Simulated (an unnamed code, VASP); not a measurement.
## IrAu (Au-Ir stack, (111) layers): VASP beside the unnamed code

One calculation is typed for both programs; each brings its own data sets. How far apart do they land? Of the first pair: The structure shown is the start of the unnamed-code relaxation below; VASP solves that cell, so the two are compared at the walk's first step.

Calculated with the unnamed code; plane waves, with VASP 6.6.1 beside it; PBE.

## Step 1: Set-up

The cell holds 2 atoms: 1 Au and 1 Ir. Its edges and angles: a = 2.715 Å, b = 2.715 Å, c = 28.234 Å, α = 90.0°, β = 90.0°, γ = 120.0°. It derives from IrAu. Vacuum lies along c. The height across the vacuum is the one that the program set for its solve, not the one typed.

## Step 2: unnamed code: relaxation, PBE

The unnamed code runs on its PAW soft_1 files.

The two programs are compared at the cell with which this relaxation starts, whose forces are those of its first step.

Input file input.yaml:

```yaml
crystal:
  lattice:
    - [2.71529, 0.0, 0.0]
    - [-1.35765, 2.35151, 0.0]
    - [0.0, 0.0, 13.21703]
  atoms:
    - { symbol: Au, position: [0.0, 0.0, 0.41612995] }
    - { symbol: Ir, position: [0.33333333, 0.66666667, 0.58387005] }
  periodic: [true, true, false]
kpoints:
  mp_grid: { grid: [9, 9, 1] }
hamiltonian:
  xc: pbe
  pseudopotentials: { kind: paw, paw: { folder: soft_1 } }
scf:
  occupations: { method: gaussian, width: 0.1 }
output:
  forces: true
  stress: true
  eigenvalues: true
relax:
  adjacent_minimum: "off"
  f_tol: 0.05
  max_steps: 80
  cell: { stress_2d_tol: 0.02 }
```

Command:

```bash
> dft run input.yaml --threads 4 --pin off --max-ram 20480MiB --backend cpu --events-out ev --progress --plain --runs-dir out
```

Some long numbers in the logs are rounded to 6 decimals here.

Log:

```text
Warning: crystal.periodic: the lattice vector that does not repeat stood 0.000° off the slab's normal, 13.217 Å along it as the deck builds it. The run solves the slab on a vector along the normal, 28.234 Å long, with every atom where it was (on the deck's vector they left 11.00 Å outside them, and the widest stretch free of ions among them is 2.22 Å). A fractional position that the run reports is one of the run's ce [...]
The last accepted step is kept in <dir> (removed where the run ends without a failure and the disk answers)
crystal.periodic: the lattice vector that does not repeat stood 0.000° off the slab's normal, 13.217 Å along it as the deck builds it. The run solves the slab on a vector along the normal, 28.234 Å long, with every atom where it was (on the deck's vector they left 11.00 Å outside them, and the widest stretch free of ions among them is 2.22 Å). A fractional position that the run reports is one of the run's cell, which [...]
Engine: dft, aarch64-unknown-linux-gnu
Pseudopotentials: kind: paw
Pseudopotential: Au, paw, valence charge 19, recommended cutoff 420 eV (normal), soft_1/Au.paw
Pseudopotential: Ir, paw, valence charge 17, recommended cutoff 420 eV (normal), soft_1/Ir.paw
Functional definition: PBE
  parameter kappa = 0.804
  parameter beta = 0.066725
  exchange = pbe_x(kappa = kappa, mu = beta*pi^2/3)
  correlation = pbe_c(beta = beta)
Crystal: 2 atoms, lattice volume = 180.275 Å³
Basis set: ecut = 420 eV, 3545 PW (Γ), exchange–correlation on 40×40×384 points (8 copies of the dense FFT grid, shifted against one another)
Bands: 22, of which v1, the nominal top of the filled ones, is band 18 counted from 1 (17 counted from 0)
Symmetry: 6 space group operations
Space group: P3m1 (ITA 156), of the structure as read, at distance tolerance 5.6e-5 Å
k-points: 12 of 81 (time reversal used)
Non-local potential: Au, projectors of the file, l = 0: 3, l = 1: 2, l = 2: 2, l = 3: 1
Non-local potential: Ir, projectors of the file, l = 0: 3, l = 1: 2, l = 2: 2, l = 3: 1
PAW form: soft (Blöchl's): semilocal exchange-correlation on the pseudo side does not see the compensation charge
PAW one-centre angular grid: Au, 590 points (default); XC on 64 Gauss nodes
PAW one-centre angular grid: Ir, 590 points (default); XC on 64 Gauss nodes
Initial density: superposition of atomic densities (neutral atoms: chi_scale 0, normalization atom)
Initial wavefunctions: pseudopotential atomic-orbital guess
Functional: x = pbe(κ = 0.804, μ = 0.219515), c = pbe(β = 0.066725)
SCF iter   1: F=—  HF=-25087.884449 eV  |F-HF|=—  |Δ(HF+E_count)|=         —  Δρ=6.20e-2  dr2=3.85e1  ethr=3.10e-3  ⟨swp⟩=13.6  Hψ=2273  notcnv=0
preconditioner: auto → LDOS  [metal: Δε(μ)=0.105 eV  Ē_g=7.636 eV  σ=0.100 eV  W_gap=0.48  n_scr=18 (ndim 8)  ℏωp=12.4 eV  f_vac=0.771  D(μ)=4.92/eV (n_scr^D=18)  β→1.0]
SCF iter   2: F=—  HF=-25087.025873 eV  |F-HF|=—  |Δ(HF+E_count)|=   8.59e-1  Δρ=3.82e-2  dr2=1.17e1  ethr=3.10e-3  ⟨swp⟩=3.8  Hψ=799  notcnv=0  defer=2
[...]
SCF iter   4: F=—  HF=-25086.296190 eV  |F-HF|=—  |Δ(HF+E_count)|=   6.97e-6  Δρ=5.28e-5  dr2=5.27e-6  ethr=2.56e-7  ⟨swp⟩=3.2  Hψ=583  notcnv=0
SCF iter   5: F=—  HF=-25086.296190 eV  |F-HF|=—  |Δ(HF+E_count)|=   3.47e-7  Δρ=1.69e-5  dr2=7.14e-7  ethr=1.46e-8  ⟨swp⟩=3.9  Hψ=589  notcnv=0
SCF iter   6: F=-25086.296192 eV  HF=-25086.296191 eV  |F-HF|=5.08e-7  |Δ(HF+E_count)|=   1.50e-6  Δρ=4.85e-6  dr2=4.73e-8  ethr=5.56e-10  ⟨swp⟩=13.7  Hψ=1861  notcnv=0
SCF 4 converged in 6 iterations: F = -25086.296192 eV  dr2 = 4.73e-8
relax step   4: F+E_penalty+E_count = -25086.29619199 eV  Δ(F+E_penalty+E_count) = -4.961e-3 eV  max|allowed force component| = 1.663e-2 eV/Å  Δτ_max = 0.0170 Å  P = +0.363 N/m  Ω = 177.060 Å³  energy of the carried Pulay correction = +3.079e-4 eV  fix = [c, alpha, beta]  reactions: c +0.000 N/m  (6 SCF iters, dr2 threshold 2.00e-7 eV, accepted)
[...]
relax step   5: F+E_penalty+E_count = -25086.29640491 eV  Δ(F+E_penalty+E_count) = -2.129e-4 eV  max|allowed force component| = 9.388e-3 eV/Å  Δτ_max = 0.0028 Å  P = +0.109 N/m  Ω = 177.391 Å³  energy of the carried Pulay correction = +2.758e-4 eV  fix = [c, alpha, beta]  reactions: c +0.000 N/m  (4 SCF iters, dr2 threshold 2.00e-7 eV, accepted)
[...]
relax step   6: F+E_penalty+E_count = -25086.29643166 eV  Δ(F+E_penalty+E_count) = -2.675e-5 eV  max|allowed force component| = 8.201e-4 eV/Å  Δτ_max = 0.0022 Å  P = -0.001 N/m  Ω = 177.566 Å³  energy of the carried Pulay correction = +2.589e-4 eV  fix = [c, alpha, beta]  reactions: c -0.000 N/m  (6 SCF iters, dr2 threshold 2.00e-8 eV, accepted)
[...]
relax step   7: F+E_penalty+E_count = -25086.29619188 eV  Δ(F+E_penalty+E_count) = +2.398e-4 eV  max|allowed force component| = 7.890e-4 eV/Å  Δτ_max = 0.0000 Å  P = -0.001 N/m  Ω = 177.566 Å³  fix = [c, alpha, beta]  reactions: c -0.000 N/m  stress off target by 7.14e-4 N/m on what of the cell is left free  SCF on the basis re-selected at this cell (its energy is not comparable with the rows above)  (7 SCF iters)
basis re-selected at this cell: Δ(F+E_penalty+E_count) = +2.398e-4 eV, ΔP = +0.001 N/m vs the last step (what re-selecting the basis moved, of the pressure what is left beyond the Pulay correction that the steps carried, after the strain that the cell walked since its last selection, with what the two solves' SCF thresholds leave and, on support functions, any second-order correction that the steps lacked; it is no m [...]
SCF converged after 7 iterations
Free energy (F): -25086.296192 eV
Harris-Foulkes:  -25086.296192 eV  (|F-HF|=1.38e-10)
Internal energy: -25086.286747 eV  (E = F + TS)
E sigma→0 (E₀):  -25086.291469 eV
Entropy (-TS):   -0.009445 eV (-4.723 meV/atom)
Fermi energy:    -5.746709 eV
--- Per-component energies (eV) ---
  E_band       = -1297.039146
  E_kinetic    = 1115.840873
  E_local      = -106106.442557  (includes V_loc(G=0)·N_el)
  E_nonlocal   = 288.551414
  E_hartree    = 52298.660612
  E_xc         = -443.438784
  E_vxc        = -515.203361  (∫ρ·V_xc dr)
  E_paw        = -18996.937171  (= ΣΔE_a)
  E_vpaw       = -677.108802  (= ΣTr[D̂ρ^β])
  E_aug_tail   = 0.001951  (compensation charges beyond the density's cutoff)
  E_ewald      = 46757.476913
  E_smearing   = -0.009445  (= −TS)
  E_closure    = -0.000000  (closes the sum)
  Σ components = -25086.296192   (vs F -25086.296192, Δ=0.00e0)
--- Forces (eV/Å), atoms counted from 1 ---
  atom   1  Au     0.00000000    -0.00000000     0.00078940
  atom   2  Ir    -0.00000000     0.00000000    -0.00078869
  max |Σ_I F_I| component: 7.13e-7 eV/Å
--- 2D stress c σ (N/m, compression-positive) ---
       -0.000714       0.000000      -0.000000
       -0.000000      -0.000714       0.000000
       -0.000000       0.000000      -0.000000
  P = ½ c Tr σ = -0.0007 N/m
--- Band table (eV; the first three rows and the last of 12) ---
  k-point 0: bands = [... 14 lower, -8.3212, -7.5777, -7.5777, -7.4191, -5.2301, -5.1451, -5.1451, -0.5287]
  k-point 1: bands = [... 14 lower, -8.2534, -8.0437, -7.5435, -7.0158, -6.1543, -5.2358, -3.6928, -0.2139]
  k-point 2: bands = [... 14 lower, -8.5462, -8.0321, -7.4910, -6.6506, -5.8714, -5.4583, -1.9415, 0.7055]
  k-point 11: bands = [... 14 lower, -8.3583, -7.6765, -7.1713, -5.8783, -0.4797, 0.4107, 1.5504, 2.4864]
--- Relaxed structure (6 steps of the walk, 6 accepted, 1 SCFs on fresh bases) ---
  F+E_penalty+E_count = -25086.29619188 eV   max|allowed force component| = 7.890e-4 eV/Å   (the final SCF, on the basis selected at the relaxed cell)
  cell:  # Å, volume = 177.5658 Å³
    - [2.694808, 2.864975680254417e-6, 0]
    - [-1.347406, 2.333770, 0]
    - [0, 0, 28.234052]
  atoms:
    - { symbol: Au, position: [-1.489968651102403e-17, -2.4151545118498714e-17, 0.189393] }
    - { symbol: Ir, position: [0.333333, 0.666667, 0.278731] }
```

Wall time 14 s (4 threads of Arm Neoverse V1, shared host); peak memory 0.46 GiB.

## Step 3: VASP: single point, PBE, start cell, pair 1

The same cell, functional, mesh and smearing now go to VASP, with its own data sets.

Lines of VASP's logs that name or quote its potential files are left out.

Input file INCAR:

```
SYSTEM = IrAu
PREC = Accurate
ENCUT = 400
EDIFF = 1E-06
NELM = 120
ISMEAR = 0
SIGMA = 0.1
LREAL = .FALSE.
ALGO = Normal
GGA = PE
NBANDS = 16
LASPH = .TRUE.
LORBIT = 11
LWAVE = .FALSE.
LCHARG = .FALSE.
ISIF = 2
LDIPOL = .TRUE.
IDIPOL = 3
DIPOL = 0.5 0.5 0.234
LVHAR = .TRUE.
GGA_COMPAT = .FALSE.
NELMDL = -8
KPAR = 2
```

Input file POSCAR:

```
IrAu
1.0
    2.7152900000      0.0000030000      0.0000000000
   -1.3576470000      2.3515090000      0.0000000000
    0.0000000000      0.0000000000     28.2340520000
Au Ir
1 1
Direct
    0.0000000000      0.0000000000      0.1948003071
    0.3333329461      0.6666663832      0.2733234323
```

Input file KPOINTS:

```
Automatic mesh
0
Gamma
9 9 1
0 0 0
```

The projector-augmented-wave data sets are Au and Ir (PBE family, release 64).

Command:

```bash
> mpirun -np 2 vasp_std
```

Log:

```text
[banner, memory and clock lines left out]
running    2 mpi-ranks, on    1 nodes
 distrk:  each k-point on    1 cores,    2 groups
 distr:  one band on    1 cores,    1 groups

 POSCAR found type information on POSCAR AuIr
 POSCAR found :  2 types and       2 ions
 LDA part: xc-table for (Slater+PW92), standard interpolation
 POSCAR, INCAR and KPOINTS ok, starting setup
 FFT: planning ... GRIDC
 FFT: planning ... GRID_SOFT
 FFT: planning ... GRID
 WAVECAR not read
 entering main loop
       N       E                     dE             d eps       ncg     rms          rms(c)
DAV:   1     0.135439738270E+03    0.13544E+03   -0.62410E+03   384   0.764E+02
DAV:   2    -0.371120777028E+01   -0.13915E+03   -0.12889E+03   504   0.216E+02
DAV:   3    -0.108286971696E+02   -0.71175E+01   -0.65291E+01   480   0.502E+01
DAV:   4    -0.109312853773E+02   -0.10259E+00   -0.10252E+00   464   0.713E+00
DAV:   5    -0.109332905065E+02   -0.20051E-02   -0.20051E-02   552   0.848E-01
DAV:   6    -0.109333474774E+02   -0.56971E-04   -0.56971E-04   544   0.134E-01
DAV:   7    -0.109333491296E+02   -0.16522E-05   -0.16526E-05   544   0.120E-02
DAV:   8    -0.109333492572E+02   -0.12760E-06   -0.12749E-06   424   0.257E-03    0.165E+01
DAV:   9    -0.103120368024E+02    0.62131E+00   -0.32613E+00   480   0.173E+01    0.110E+01
DAV:  10    -0.116291092353E+02   -0.13171E+01   -0.86710E+00   552   0.324E+01    0.109E+01
DAV:  11    -0.103770229806E+02    0.12521E+01   -0.10083E+01   600   0.431E+01    0.443E+00
DAV:  12    -0.102350257864E+02    0.14200E+00   -0.45929E-01   480   0.600E+00    0.251E+00
DAV:  13    -0.101492252935E+02    0.85800E-01   -0.13917E-01   536   0.443E+00    0.110E+00
DAV:  14    -0.101425616295E+02    0.66637E-02   -0.13185E-02   480   0.990E-01    0.873E-01
DAV:  15    -0.101338937101E+02    0.86679E-02   -0.88444E-03   504   0.111E+00    0.501E-01
DAV:  16    -0.101305806014E+02    0.33131E-02   -0.93243E-03   528   0.113E+00    0.160E-01
DAV:  17    -0.101305342082E+02    0.46393E-04   -0.78739E-04   448   0.220E-01    0.991E-02
DAV:  18    -0.101304780247E+02    0.56184E-04   -0.43041E-04   528   0.248E-01    0.537E-02
DAV:  19    -0.101304745604E+02    0.34643E-05   -0.63763E-05   568   0.959E-02    0.239E-02
DAV:  20    -0.101304803951E+02   -0.58348E-05   -0.22268E-05   512   0.642E-02    0.163E-02
DAV:  21    -0.101304812130E+02   -0.81783E-06   -0.26740E-06   472   0.130E-02
   1 F= -.10130481E+02 E0= -.10122850E+02  d E =-.152626E-01
```

Parts of OUTCAR (step 3):

```text
ion  position               nearest neighbor table
   1  0.000  0.000  0.195-   2 2.72   2 2.72   2 2.72
   2  0.333  0.667  0.273-   1 2.72   1 2.72   1 2.72

  LATTYP: Found a hexagonal cell.
 ALAT       =     2.7152900000
 C/A-ratio  =    10.3981718343

 Subroutine GETGRP returns: Found  6 space group operations
 (whereof  6 operations were pure point group operations)

The static configuration has the point symmetry C_3v.

 Found     12 irreducible k-points:

   k-points           NKPTS =     12   k-points in BZ     NKDIM =     12   number of bands    NBANDS=     16

   dimension x,y,z NGX =    18 NGY =   18 NGZ =  192
   dimension x,y,z NGXF=    36 NGYF=   36 NGZF=  384

   ENCUT  =  400.0 eV  29.40 Ry    5.42 a.u.   4.43  4.43 46.04*2*pi/ulx,y,z

   NELECT =      20.0000    total number of electrons

 k-points in reciprocal lattice and weights: Automatic mesh
   0.00000000  0.00000000  0.00000000       0.012
   0.11111111  0.00000000  0.00000000       0.074
   0.22222222  0.00000000  0.00000000       0.074
   0.33333333  0.00000000  0.00000000       0.074
   0.44444444  0.00000000  0.00000000       0.074
   0.11111111  0.11111111  0.00000000       0.074
   0.22222222  0.11111111  0.00000000       0.148
   0.33333333  0.11111111  0.00000000       0.148
   0.44444444  0.11111111  0.00000000       0.074
   0.22222222  0.22222222  0.00000000       0.074
   0.33333333  0.22222222  0.00000000       0.148
   0.33333333  0.33333333  0.00000000       0.025

 dipolmoment           0.000000      0.000000      0.013296 electrons x Angstroem

 average (electrostatic) potential at core
       1 -76.4202       2 -61.1976

 E-fermi :  -2.8983

 k-point     1 :       0.0000    0.0000    0.0000
  band No.  band energies     occupation
    ...
      6      -6.1032      2.00000
      7      -6.1032      2.00000
      8      -4.9771      2.00000
      9      -4.9771      2.00000
     10      -4.7078      2.00000
     11      -2.5370      0.00000
     12      -2.5370      0.00000
     13      -2.3321      0.00000
     14       2.1669      0.00000
     15       2.4471      0.00000
    ...

 k-point     2 :       0.1111    0.0000    0.0000
  band No.  band energies     occupation
    ...
      7      -5.9768      2.00000
      8      -5.4925      2.00000
      9      -4.8217      2.00000
     10      -4.2393      2.00000
     11      -3.4880      2.00000
     12      -2.5923      0.00002
     13      -0.7845      0.00000
     14       2.4925      0.00000
     15       2.7866      0.00000
     16       3.0524      0.00000

 k-point     3 :       0.2222    0.0000    0.0000
  band No.  band energies     occupation
    ...
      7      -5.9479      2.00000
      8      -5.7778      2.00000
      9      -4.6439      2.00000
     10      -3.9850      2.00000
     11      -2.8834      0.83328
     12      -2.7354      0.02127
     13       1.0307      0.00000
     14       3.4426      0.00000
     15       3.7981      0.00000
     16       4.1204      0.00000

  Total        1.4873306      1.4873311      3.9303856      0.0000004      0.0000000      0.0000000
  in kB       13.2184871     13.2184913     34.9308690      0.0000034      0.0000000      0.0000000
  external PRESSURE =      20.4559491 kB  Pullay stress =       0.0000000 kB

  energy-cutoff  :      400.00
  volume of cell :      180.28
      direct lattice vectors                 reciprocal lattice vectors
     2.715290000  0.000003000  0.000000000     0.368284552  0.212629600  0.000000000
    -1.357647000  2.351509000  0.000000000    -0.000000470  0.425258573  0.000000000
     0.000000000  0.000000000 28.234052000     0.000000000  0.000000000  0.035418225

 POSITION                                       TOTAL-FORCE (eV/Angst)
 -----------------------------------------------------------------------------------
      0.00000      0.00000      5.50000         0.000000     -0.000000     -1.781477
     -0.00000      1.56767      7.71703        -0.000000      0.000000      1.781477
 -----------------------------------------------------------------------------------
    total drift:                                0.000046      0.000047      0.001561

  FREE ENERGIE OF THE ION-ELECTRON SYSTEM (eV)
  ---------------------------------------------------
  free  energy   TOTEN  =       -10.1304812130 eV

  energy  without entropy=      -10.1152186492  energy(sigma->0) =      -10.12284993

 vacuum level on the upper side and lower side of the slab         2.807         2.434

 total charge
# of ion       s       p       d       tot
------------------------------------------
    1        0.598   0.436   8.772   9.806
    2        0.657   0.512   6.955   8.124
--------------------------------------------------
tot          1.255   0.948  15.727  17.930

[... 3 further parts left out ...]
```

The run ends at a pressure of 2.05 GPa, with forces up to 1.8 eV/Å.

## Step 4: Differences

Known differences besides the potentials themselves: the unnamed code cuts the interaction across the vacuum, VASP repeats the sheet with a dipole correction (LDIPOL); the data sets hold 36 valence electrons in the unnamed code (on its PAW soft_1 files) and 20 in VASP; the cutoff is 420 eV in the unnamed code and 400 eV in VASP. Total energies have different zeros and are not compared.

Forces (eV/Å; atoms numbered as in POSCAR):

```csv
atom,"unnamed code x, y, z","VASP x, y, z"
Au1,"0.000, 0.000, -1.783","0.000, 0.000, -1.781"
Ir2,"0.000, 0.000, 1.783","0.000, 0.000, 1.781"
```

The forces differ by 0.9 meV/Å r.m.s., which is 0.1 % of the r.m.s. force of 1.029 eV/Å (both taken over all components). Where the cell holds vacuum, a pressure given here is an average over it and none of the material.

## Step 5: unnamed code: relaxation, PBE

This run makes the geometry at which the two programs are then compared.

The structure compared here is the end of the unnamed-code relaxation.

This is the run of step 2 again, met here at its other cell.

## Step 6: VASP: single point, PBE, relaxed cell, pair 2

The same cell, functional, mesh and smearing now go to VASP, with its own data sets.

INCAR is that of step 3.

Input file POSCAR:

```
IrAu
1.0
    2.6948076527      0.0000028650      0.0000000000
   -1.3474063075      2.3337704531      0.0000000000
    0.0000000000      0.0000000000     28.2340518678
Au Ir
1 1
Direct
    0.0000000000      0.0000000000      0.1893929885
    0.3333333333      0.6666666667      0.2787307530
```

KPOINTS is that of step 3.

Command:

```bash
> mpirun -np 2 vasp_std
```

Log:

```text
[... set-up lines as in an earlier step ...]
 entering main loop
       N       E                     dE             d eps       ncg     rms          rms(c)
DAV:   1     0.131489578883E+03    0.13149E+03   -0.64295E+03   384   0.773E+02
DAV:   2    -0.510630413381E+01   -0.13660E+03   -0.12736E+03   552   0.214E+02
DAV:   3    -0.110523729587E+02   -0.59461E+01   -0.58275E+01   440   0.482E+01
DAV:   4    -0.111266538589E+02   -0.74281E-01   -0.74212E-01   528   0.652E+00
[...]
DAV:  24    -0.103383139805E+02   -0.20703E-05   -0.14609E-07   416   0.399E-03    0.864E-04
DAV:  25    -0.103383153325E+02   -0.13520E-05   -0.10745E-07   424   0.231E-03    0.619E-04
DAV:  26    -0.103383156959E+02   -0.36343E-06   -0.25609E-07   424   0.677E-03
   1 F= -.10338316E+02 E0= -.10333377E+02  d E =-.987670E-02
```

Parts of OUTCAR (step 6):

```text
  Total        0.0104465      0.0104465     -0.0228909      0.0000000      0.0000000      0.0000000
  in kB        0.0942584      0.0942584     -0.2065443      0.0000000      0.0000000      0.0000000
  external PRESSURE =      -0.0060092 kB  Pullay stress =       0.0000000 kB

 POSITION                                       TOTAL-FORCE (eV/Angst)
 -----------------------------------------------------------------------------------
      0.00000      0.00000      5.34733         0.000000      0.000000      0.003869
     -0.00000      1.55585      7.86970        -0.000000      0.000000     -0.003869
 -----------------------------------------------------------------------------------
    total drift:                               -0.000000     -0.000000      0.000324

  FREE ENERGIE OF THE ION-ELECTRON SYSTEM (eV)
  ---------------------------------------------------
  free  energy   TOTEN  =       -10.3383156959 eV

  energy  without entropy=      -10.3284389947  energy(sigma->0) =      -10.33337735

[... 1 part as in an earlier step ...]

[... 2 further parts left out ...]
[key lines of the parts left out:]
E-fermi :  -3.0925
```

The run ends at a pressure of 0.00 GPa, with forces up to 0.0039 eV/Å.

(Continued in part 2 of 2.)

[Lines on the potential files, build, host, timing and source positions are cut from VASP's logs without a mark.]

[Logs are printed without paths, hosts, clocks, repeated set-up lines and the standing remarks that a program may print on its own settings, such as how far it seeks lower states.]

[Hosts, paths, dates, database ids (printed as entryN), source tags and the programs' standing remarks are cut or masked in the printed files.]
